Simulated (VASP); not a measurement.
Wanted: the native input for a VASP 6.6.1 run.

- Task: single point
- Functional: PBEsol
- Potentials or basis: VASP PAW PBE potentials, release 64 (Mg_sv, O)
- Cutoff: 600 eV
- k mesh: 6 × 6 × 6
- Occupations: gaussian, width 0.05 eV
- Spin: no spin polarisation
- Dipole correction: no
- Further INCAR settings: ALGO = Normal; EDIFF = 1e-06; NBANDS = 42

The structure of MgO lies in POSCAR:

```
MgO
1.0
    4.2149416169      0.0000000000      0.0000000000
    0.0000000000     -4.2149416169      0.0000000000
    0.0000000000      0.0000000000     -4.2149416169
Mg O
4 4
Direct
   -0.0711310624      0.0711310624      0.1257431415
    0.5000000000      0.5000000000      0.0000000000
    0.5000000000      0.0000000000      0.5000000000
    0.0000000000      0.5000000000      0.5000000000
    0.5000000000      0.0000000000      0.0000000000
    0.0000000000      0.5000000000      0.0000000000
    0.0000000000      0.0000000000      0.5000000000
    0.5000000000      0.5000000000      0.5000000000
```

This cell differs from its parent crystal: atom 1 (Mg) moved by -0.424 Å along [1 1 0] and -0.530 Å along [0 0 1].

One way to write it, as run:

INCAR

```
ALGO = Normal ; EDIFF = 1E-6
ENCUT = 600 ; GGA = PS
GGA_COMPAT = False ; ISIF = 2
ISMEAR = 0 ; LASPH = True
LCHARG = False ; LREAL = False
LWAVE = False ; NBANDS = 42
NELM = 120 ; PREC = Accurate
SIGMA = 0.05
```

KPOINTS

```
k-points
0
Gamma
  6 6 6
```

Potentials or basis: VASP PAW PBE potentials, release 64 (Mg_sv, O).

Launch:

```console
$ cat potpaw_PBE.64/Mg_sv/POTCAR potpaw_PBE.64/O/POTCAR > POTCAR
$ mpirun -np 1 vasp_std > vasp.out
```

Results of the run:

```json
{
  "Pressure": "13.2 GPa",
  "Largest force": "9.981 eV/Å",
  "Band gap on the k mesh": "4.46 eV"
}
```

Caveat: the cell differs from its parent crystal (atom 1 (Mg) moved by -0.424 Å along [1 1 0] and -0.530 Å along [0 0 1]); the cutoff is under 1.25 times the usual one of these potentials, so pressure, stress and relaxed cells hold a basis-set (Pulay) error; the cell stands under pressure; the PAW data sets were made with another functional, which shifts forces and pressure a little.

It took 2.1 min on 1 thread of AMD EPYC 9R45 96-Core Processor (Zen 5), with other jobs on the host, peak memory 0.29 GiB.

Refining the calculation:

There is a fault in the input of the VASP run above. ENCUT = 600 eV leaves little margin over the default cutoff (ENMAX) of the Mg_sv potential. An incomplete basis shows most in the stress, where it acts as a false pressure (Pulay stress), and so also in a relaxed cell. The usual choice for stresses is about 1.3 times the largest ENMAX.

The run was repeated with this line in the INCAR, all else as before:

```
ENCUT = 650
```

|  | first run | second run |
| --- | --- | --- |
| pressure (GPa) | 13.24 | 12.85 |
| gap on the k mesh (eV) | 4.46 | 4.46 |
| largest force on an atom (eV/Å) | 9.981 | 9.975 |

With the change the pressure falls by 0.39 GPa. As far as this setting goes, the second run's values are the better ones. The other settings and the input cell are as before, and weren't tested.

Both runs used VASP 6.6.1, the later one in a build with local bug fixes that don't change this comparison. The second took 130 s on one core of an Intel Xeon 6975P-C, on a shared host.
